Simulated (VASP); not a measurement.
# SnSe2: GW quasiparticle gap, part 4 of 5

How does the gap of SnSe2 change from the starting functional to GW? The cell is of the CdI2 type, one of the forms listed for this formula. The start is a cell from a database of measured crystal structures.

VASP 6.6.1, plane waves and PAW; the level of theory is named at each step.

So far, quasiparticle gap on the mesh (eV): step 5 (G0W0, ENCUTGW 80, bands in the sums 128) 1.18; step 7 (G0W0, ENCUTGW 120, bands in the sums 232) 1.19. Also gap on the k-mesh (eV): step 4 (empty bands) 0.666.

## (8) Empty bands

This step: LDA; plane waves and PAW (Sn_d_GW, Se_GW) (VASP 6.6.1).

The empty bands are made again, for the run that follows.

File INCAR:

```
SYSTEM = SnSe2
PREC = Accurate
ENCUT = 300
ISMEAR = 0
SIGMA = 0.01
LREAL = .FALSE.
GGA = CA
NBANDS = 356
ALGO = Exact
NELM = 1
LWAVE = .TRUE.
LCHARG = .FALSE.
LOPTICS = .TRUE.
NEDOS = 1000
CSHIFT = 0.1
```

File POSCAR:

```
SnSe2
1.0
    3.8110000000      0.0000000000      0.0000000000
   -1.9055000000      3.3004228138      0.0000000000
    0.0000000000      0.0000000000      6.1360000000
Sn Se
1 2
Direct
    0.0000000000      0.0000000000      0.0000000000
    0.6666666667      0.3333333333      0.7425351585
    0.3333333333      0.6666666667      0.2574648415
```

File KPOINTS:

```
Automatic mesh
0
Gamma
6 6 4
0 0 0
```

Potentials, in the order of the species: Sn_d_GW and Se_GW (LDA family, release 64).

The run is started by

```
$ mpirun -np 4 vasp_std
```

What it wrote:

```text
[banner, memory and clock lines left out]
running    4 mpi-ranks, on    1 nodes
[...]
LDA part: xc-table for (Slater(with rela. corr.)+CA(PZ))
 , standard interpolation
 found WAVECAR, reading the header
  number of bands has changed, file:    19 present:   356
  trying to continue reading WAVECAR, but it might fail
 POSCAR, INCAR and KPOINTS ok, starting setup
[...]
reading WAVECAR
 random initialization beyond band           19
 the WAVECAR file was read successfully
 initial charge from wavefunction
 entering main loop
       N       E                     dE             d eps       ncg     rms          rms(c)
[... 1 cycle as in an earlier step ...]
   1 F= -.13756704E+02 E0= -.13756704E+02  d E =-.995091E-85
 writing wavefunctions
 optical routines
 imaginary and real dielectric function
 recalculating local potential from charge density
 direction            1
 direction            2
 direction            3
```

Wall time 21 s (4 MPI ranks of AMD EPYC 7R43, shared host); peak memory 0.98 GiB; 79 s of CPU time.

Parts of OUTCAR (step 8):

```text
  Total       -0.5930335     -0.5930335     -0.7376640     -0.0000000      0.0000000     -0.0000000
  in kB      -12.3110733    -12.3110733    -15.3135284     -0.0000000      0.0000000     -0.0000000
  external PRESSURE =     -13.3118917 kB  Pullay stress =       0.0000000 kB

 POSITION                                       TOTAL-FORCE (eV/Angst)
 -----------------------------------------------------------------------------------
      0.00000      0.00000      0.00000         0.000000      0.000000     -0.000000
      1.90550      1.10014      4.55620        -0.000000      0.000000      0.018666
     -0.00000      2.20028      1.57980         0.000000     -0.000000     -0.018666
 -----------------------------------------------------------------------------------
    total drift:                                0.000000      0.000000      0.000000

[... 3 parts as in an earlier step ...]

[... 2 further parts left out ...]
[key lines of the parts left out:]
E-fermi :   3.3895
```

WAVECAR now holds 356 bands for 26 electrons.

## (9) G0W0, ENCUTGW 160, bands in the sums 356

This step: G0W0 on LDA; plane waves and PAW (Sn_d_GW, Se_GW) (VASP 6.6.1).

ENCUTGW rises to 160 eV and the bands with it, to about the number of plane waves under that cutoff.

File INCAR:

```
SYSTEM = SnSe2
PREC = Accurate
ENCUT = 300
ISMEAR = 0
SIGMA = 0.01
LREAL = .FALSE.
GGA = CA
NBANDS = 356
ALGO = EVGW0
NELMGW = 1
ENCUTGW = 160
NOMEGA = 48
PRECFOCK = Fast
NBANDSGW = 24
LWAVE = .FALSE.
LCHARG = .FALSE.
```

POSCAR is that of step 8.

KPOINTS is that of step 8.

The run is started by

```
$ mpirun -np 4 vasp_std
```

What it wrote:

```text
[banner, memory and clock lines left out]
running    4 mpi-ranks, on    1 nodes
[...]
|                                                                             |
|           W    W    AA    RRRRR   N    N  II  N    N   GGGG   !!!           |
|           W    W   A  A   R    R  NN   N  II  NN   N  G    G  !!!           |
|           W    W  A    A  R    R  N N  N  II  N N  N  G       !!!           |
|           W WW W  AAAAAA  RRRRR   N  N N  II  N  N N  G  GGG   !            |
|           WW  WW  A    A  R   R   N   NN  II  N   NN  G    G                |
|           W    W  A    A  R    R  N    N  II  N    N   GGGG   !!!           |
|                                                                             |
|     The default for ENCUTGWSOFT is different in this version of VASP.       |
|     please manually set ENCUTGWSOFT =160 in the INCAR file.                 |
|                                                                             |

 LDA part: xc-table for (Slater(with rela. corr.)+CA(PZ))
[...]
total number of BLAS operations      56061.25 Gflops
NQ=  20    0.3333    0.0000    0.5000,
|.........|.........|.........|.........|.........|.........|.........|.........
 performed      59255000 updates of chi_q(r,r)
 total number of BLAS operations      59265.13 Gflops
NQ=  21    0.5000    0.0000    0.5000,
|.........|.........|.........|.........|.........|.........|.........|.........
 performed      61581000 updates of chi_q(r,r)
 total number of BLAS operations      61785.71 Gflops
NQ=  22    0.1667    0.1667    0.5000,
|.........|.........|.........|.........|.........|.........|.........|.........
 performed      64813000 updates of chi_q(r,r)
 total number of BLAS operations      64953.29 Gflops
NQ=  23    0.3333    0.1667    0.5000,
|.........|.........|.........|.........|.........|.........|.........|.........
 performed      68557000 updates of chi_q(r,r)
 total number of BLAS operations      68792.94 Gflops
NQ=  24    0.3333    0.3333    0.5000,
|.........|.........|.........|.........|.........|.........|.........|.........
 performed      70593000 updates of chi_q(r,r)
 total number of BLAS operations      70903.93 Gflops
 resolving degeneracies of screened two electron integrals

 calculate QP shifts <psi_nk| G(iteration)W_0 |psi_nk>: iteration 1
 entering main loop
[key lines of the parts left out:]
E-fermi :   3.5857
```

Wall time 42 min (4 MPI ranks); peak memory 2.5 GiB; 2.8 h of CPU time.

Parts of OUTCAR (step 9):

```text
 QP shifts <psi_nk| G(iteration)W_0 |psi_nk>: iteration 1
 for sc-GW calculations column KS-energies equals QP-energies in previous step
 and V_xc(KS)=  KS-energies - (<T + V_ion + V_H > + <T+V_H+V_ion>^1  + <V_x>^1)
 k-point   1 :       0.0000    0.0000    0.0000
  band No.  KS-energies  QP-energies   sigma(KS)   V_xc(KS)     V^pw_x(r,r')   Z            occupation Imag(sigma)
    ...
     10       2.7155       2.3128     -12.9912     -12.4380     -14.3501       0.7279       2.0000       0.0181
     11       2.9783       2.6115     -12.9179     -12.4094     -14.1986       0.7213       2.0000       0.0352
     12       2.9783       2.6115     -12.9179     -12.4094     -14.1986       0.7213       2.0000       0.0352
     13       3.2114       2.8182     -13.0923     -12.5517     -14.4163       0.7274       2.0000       0.0181
     14       4.1055       4.4303     -11.3389     -11.7621      -8.1868       0.7675       0.0000      -0.1363
     15       6.2235       6.5491     -10.0269     -10.4473      -5.9582       0.7747       0.0000      -0.1860
     16       7.8552       8.2213     -10.9277     -11.4097      -6.2888       0.7597       0.0000      -0.2537
     17       7.8552       8.2213     -10.9277     -11.4097      -6.2888       0.7597       0.0000      -0.2537
    ...

[... 1 part as in an earlier step ...]

[... 2 further parts left out ...]
[key lines of the parts left out:]
E-fermi :   3.5857
```

The gap is now 1.215 eV, +21 meV against the GW run before. The mesh misses a band edge: at the starting level the path gave a gap 0.19 eV smaller. Spin-orbit coupling is left out. VASP warns that the automatic setting of its frequency mesh failed and advises more k points, so the value is in doubt.

## (10) Empty bands

This step: LDA; plane waves and PAW (Sn_d_GW, Se_GW) (VASP 6.6.1).

The empty bands are made again, for the run that follows.

File INCAR:

```
SYSTEM = SnSe2
PREC = Accurate
ENCUT = 300
ISMEAR = 0
SIGMA = 0.01
LREAL = .FALSE.
GGA = CA
NBANDS = 496
ALGO = Exact
NELM = 1
LWAVE = .TRUE.
LCHARG = .FALSE.
LOPTICS = .TRUE.
NEDOS = 1000
CSHIFT = 0.1
```

POSCAR is that of step 9.

KPOINTS is that of step 9.

The run is started by

```
$ mpirun -np 4 vasp_std
```

What it wrote:

```text
[banner, memory and clock lines left out]
running    4 mpi-ranks, on    1 nodes
[...]
LDA part: xc-table for (Slater(with rela. corr.)+CA(PZ))
 , standard interpolation
 found WAVECAR, reading the header
  number of bands has changed, file:    19 present:   496
  trying to continue reading WAVECAR, but it might fail
 POSCAR, INCAR and KPOINTS ok, starting setup
[...]
reading WAVECAR
 random initialization beyond band           19
 the WAVECAR file was read successfully
 initial charge from wavefunction
 entering main loop
       N       E                     dE             d eps       ncg     rms          rms(c)
[... 1 cycle as in an earlier step ...]
   1 F= -.13756704E+02 E0= -.13756704E+02  d E =-.229159E-25
 writing wavefunctions
 optical routines
 imaginary and real dielectric function
 recalculating local potential from charge density
 direction            1
 direction            2
 direction            3
```

Elapsed: 24 s, on 4 MPI ranks; peak memory 1.1 GiB.

From OUTCAR (step 10):

```text
  Total       -0.5930335     -0.5930335     -0.7376640      0.0000000     -0.0000000      0.0000000
  in kB      -12.3110733    -12.3110733    -15.3135284      0.0000000     -0.0000000      0.0000000
  external PRESSURE =     -13.3118916 kB  Pullay stress =       0.0000000 kB

 POSITION                                       TOTAL-FORCE (eV/Angst)
 -----------------------------------------------------------------------------------
      0.00000      0.00000      0.00000         0.000000      0.000000      0.000000
      1.90550      1.10014      4.55620         0.000000     -0.000000      0.018666
     -0.00000      2.20028      1.57980        -0.000000      0.000000     -0.018666
 -----------------------------------------------------------------------------------
    total drift:                                0.000000      0.000000      0.000000

[... 3 parts as in an earlier step ...]

[... 2 further parts left out ...]
[key lines of the parts left out:]
E-fermi :   3.3240
```

WAVECAR now holds 496 bands for 26 electrons.

## (11) G0W0, ENCUTGW 200, bands in the sums 496

This step: G0W0 on LDA; plane waves and PAW (Sn_d_GW, Se_GW) (VASP 6.6.1).

ENCUTGW rises to 200 eV and the bands with it, to about the number of plane waves under that cutoff.

File INCAR:

```
SYSTEM = SnSe2
PREC = Accurate
ENCUT = 300
ISMEAR = 0
SIGMA = 0.01
LREAL = .FALSE.
GGA = CA
NBANDS = 496
ALGO = EVGW0
NELMGW = 1
ENCUTGW = 200
NOMEGA = 48
PRECFOCK = Fast
NBANDSGW = 24
LWAVE = .FALSE.
LCHARG = .FALSE.
```

POSCAR is that of step 10.

KPOINTS is that of step 10.

The run is started by

```
$ mpirun -np 4 vasp_std
```

What it wrote:

```text
[banner, memory and clock lines left out]
running    4 mpi-ranks, on    1 nodes
[...]
|                                                                             |
|           W    W    AA    RRRRR   N    N  II  N    N   GGGG   !!!           |
|           W    W   A  A   R    R  NN   N  II  NN   N  G    G  !!!           |
|           W    W  A    A  R    R  N N  N  II  N N  N  G       !!!           |
|           W WW W  AAAAAA  RRRRR   N  N N  II  N  N N  G  GGG   !            |
|           WW  WW  A    A  R   R   N   NN  II  N   NN  G    G                |
|           W    W  A    A  R    R  N    N  II  N    N   GGGG   !!!           |
|                                                                             |
|     The default for ENCUTGWSOFT is different in this version of VASP.       |
|     please manually set ENCUTGWSOFT =200 in the INCAR file.                 |
|                                                                             |

 LDA part: xc-table for (Slater(with rela. corr.)+CA(PZ))
[...]
total number of BLAS operations     154706.36 Gflops
NQ=  20    0.3333    0.0000    0.5000,
|.........|.........|.........|.........|.........|.........|.........|.........
 performed      82937000 updates of chi_q(r,r)
 total number of BLAS operations     163823.80 Gflops
NQ=  21    0.5000    0.0000    0.5000,
|.........|.........|.........|.........|.........|.........|.........|.........
 performed      86197000 updates of chi_q(r,r)
 total number of BLAS operations     170449.83 Gflops
NQ=  22    0.1667    0.1667    0.5000,
|.........|.........|.........|.........|.........|.........|.........|.........
 performed      90719000 updates of chi_q(r,r)
 total number of BLAS operations     179422.55 Gflops
NQ=  23    0.3333    0.1667    0.5000,
|.........|.........|.........|.........|.........|.........|.........|.........
 performed      95955000 updates of chi_q(r,r)
 total number of BLAS operations     189563.49 Gflops
NQ=  24    0.3333    0.3333    0.5000,
|.........|.........|.........|.........|.........|.........|.........|.........
 performed      98810000 updates of chi_q(r,r)
 total number of BLAS operations     195229.69 Gflops
 resolving degeneracies of screened two electron integrals

 calculate QP shifts <psi_nk| G(iteration)W_0 |psi_nk>: iteration 1
 entering main loop
[key lines of the parts left out:]
E-fermi :   3.5857
```

Wall time 73 min (4 MPI ranks); peak memory 3.5 GiB; 4.8 h of CPU time.

From OUTCAR (step 11):

```text
 QP shifts <psi_nk| G(iteration)W_0 |psi_nk>: iteration 1
 for sc-GW calculations column KS-energies equals QP-energies in previous step
 and V_xc(KS)=  KS-energies - (<T + V_ion + V_H > + <T+V_H+V_ion>^1  + <V_x>^1)
 k-point   1 :       0.0000    0.0000    0.0000
  band No.  KS-energies  QP-energies   sigma(KS)   V_xc(KS)     V^pw_x(r,r')   Z            occupation Imag(sigma)
    ...
     10       2.7155       2.2394     -13.0916     -12.4380     -14.3501       0.7285       2.0000      -0.0578
     11       2.9783       2.5404     -13.0160     -12.4094     -14.1986       0.7219       2.0000      -0.0355
     12       2.9783       2.5404     -13.0160     -12.4094     -14.1986       0.7219       2.0000      -0.0355
     13       3.2114       2.7411     -13.1982     -12.5517     -14.4163       0.7275       2.0000      -0.0569
     14       4.1055       4.3550     -11.4367     -11.7621      -8.1868       0.7669       0.0000      -0.2052
     15       6.2235       6.4934     -10.0987     -10.4473      -5.9582       0.7743       0.0000      -0.2470
     16       7.8552       8.1552     -11.0147     -11.4097      -6.2888       0.7596       0.0000      -0.3283
     17       7.8552       8.1552     -11.0147     -11.4097      -6.2888       0.7596       0.0000      -0.3283
    ...

[... 1 part as in an earlier step ...]

[... 2 further parts left out ...]
[key lines of the parts left out:]
E-fermi :   3.5857
```

The gap is now 1.223 eV, +8 meV against the GW run before. The mesh misses a band edge: at the starting level the path gave a gap 0.19 eV smaller. Spin-orbit coupling is left out. VASP warns that the automatic setting of its frequency mesh failed and advises more k points, so the value is in doubt.

## Rerun on a finer frequency grid

The log of the run of step 9 holds a warning that should have been acted on:

```text
 -----------------------------------------------------------------------------
|                                                                             |
|           W    W    AA    RRRRR   N    N  II  N    N   GGGG   !!!           |
|           W    W   A  A   R    R  NN   N  II  NN   N  G    G  !!!           |
|           W    W  A    A  R    R  N N  N  II  N N  N  G       !!!           |
|           W WW W  AAAAAA  RRRRR   N  N N  II  N  N N  G  GGG   !            |
|           WW  WW  A    A  R   R   N   NN  II  N   NN  G    G                |
|           W    W  A    A  R    R  N    N  II  N    N   GGGG   !!!           |
|                                                                             |
|     Automatic setting of frequency mesh for GW failed. Frequency mesh       |
|     properly not suitable for determining QP energies. Consider             |
|     increasing number of kpoints.                                           |
|                                                                             |
 -----------------------------------------------------------------------------
```

The input set NOMEGA = 48 and nothing else about the grid, which reaches 189 eV with a spacing of 0.57 eV near 10 eV. Its first step, 0.32 eV, is too large beside a starting gap of 0.67 eV. The warning suggests more k points, but the grid itself can be refined on the same mesh. A coarse grid also brings a wide broadening, because the default CSHIFT goes as OMEGAMAX/NOMEGA, and that shifts the quasiparticle levels.

The cure is more frequencies, with the end of the grid's dense part (OMEGAMAX) set by hand. CSHIFT is fixed as well, or the broadening would change with every grid. After a fresh ground state and empty bands, the GW step runs with these changes:

```diff
-NOMEGA = 48
+NOMEGA = 384
+MAXMEM = 1400
+OMEGAMAX = 30
+CSHIFT = 0.2
```

MAXMEM only caps each rank's memory. All runs of the test:

| run | NOMEGA | OMEGAMAX (eV) | CSHIFT (eV) | spacing near 10 eV (eV) | grid warning | gap (eV) | wall time |
| --- | --- | --- | --- | --- | --- | --- | --- |
| first run | 48 | default | default | 0.57 | yes | 1.215 | 42 min |
| the same again | 48 | default | default | 0.57 | yes | 1.215 | 38 min |
| test | 192 | 30 | 0.4 | 0.27 | no | 1.228 | 40 min |
| test | 192 | 30 | 0.2 | 0.27 | no | 1.206 | 36 min |
| rerun | 384 | 30 | 0.2 | 0.15 | no | 1.206 | 38 min |

Doubling the grid from 192 to 384 points moves the gap by under 1 meV, and the warning is gone. Halving the broadening from 0.4 to 0.2 eV moves it by 22 meV. That leaves about 0.02 eV of doubt from the frequency integration. The first run was on 4 MPI ranks of AMD EPYC 7R43 (Zen 3), shared host. The new runs used another build of VASP 6.6.1, on 4 MPI ranks of AMD EPYC (Zen 3) in a virtual machine, shared host.

Each of these GW runs was repeated in this way:

| run | first gap (eV) | rerun (eV) | change (eV) | direct gap (eV) | NOMEGA | last doubling (eV) | wall time, on various hosts |
| --- | --- | --- | --- | --- | --- | --- | --- |
| G0W0 on LDA, 128 bands, ENCUTGW 80 eV | 1.175 | 1.171 | -0.004 | 1.582 → 1.574 | 48 → 384 | +0.007 | 12 min (4 ranks) → 6.5 min (16 ranks) |
| G0W0 on LDA, 232 bands, ENCUTGW 120 eV | 1.195 | 1.190 | -0.005 | 1.598 → 1.588 | 48 → 384 | +0.001 | 24 min (4 ranks) → 7.4 min (16 ranks) |
| G0W0 on LDA, 356 bands, ENCUTGW 160 eV (step 9) | 1.215 | 1.206 | -0.009 | 1.612 → 1.599 | 48 → 384 | 0.000 | 42 min (4 ranks) → 38 min (4 ranks) |
| G0W0 on LDA, 496 bands, ENCUTGW 200 eV (step 11) | 1.223 | 1.219 | -0.004 | 1.614 → 1.605 | 48 → 384 | -0.001 | 73 min (4 ranks) → 30 min (31 ranks) |

The largest change is 0.009 eV, so the coarse grid happened to matter little for the gaps themselves, which only the reruns could show. Differences between these gaps change by up to 0.005 eV. The reruns keep the bands, response cutoff and k mesh of the first, so they say nothing about convergence in those.

(Part 4 of 5 ends here.)

[Lines on the potential files, build, host, timing and source positions are cut from VASP's logs without a mark.]

[Logs are printed without paths, hosts, clocks, repeated set-up lines and the standing remarks that a program may print on its own settings, such as how far it seeks lower states.]

[Hosts, paths, dates, database ids (printed as entryN), source tags and the programs' standing remarks are cut or masked in the printed files.]

[Pressures printed for these runs are not shown converged in the cutoff: they can be off by several GPa and have the wrong sign.]
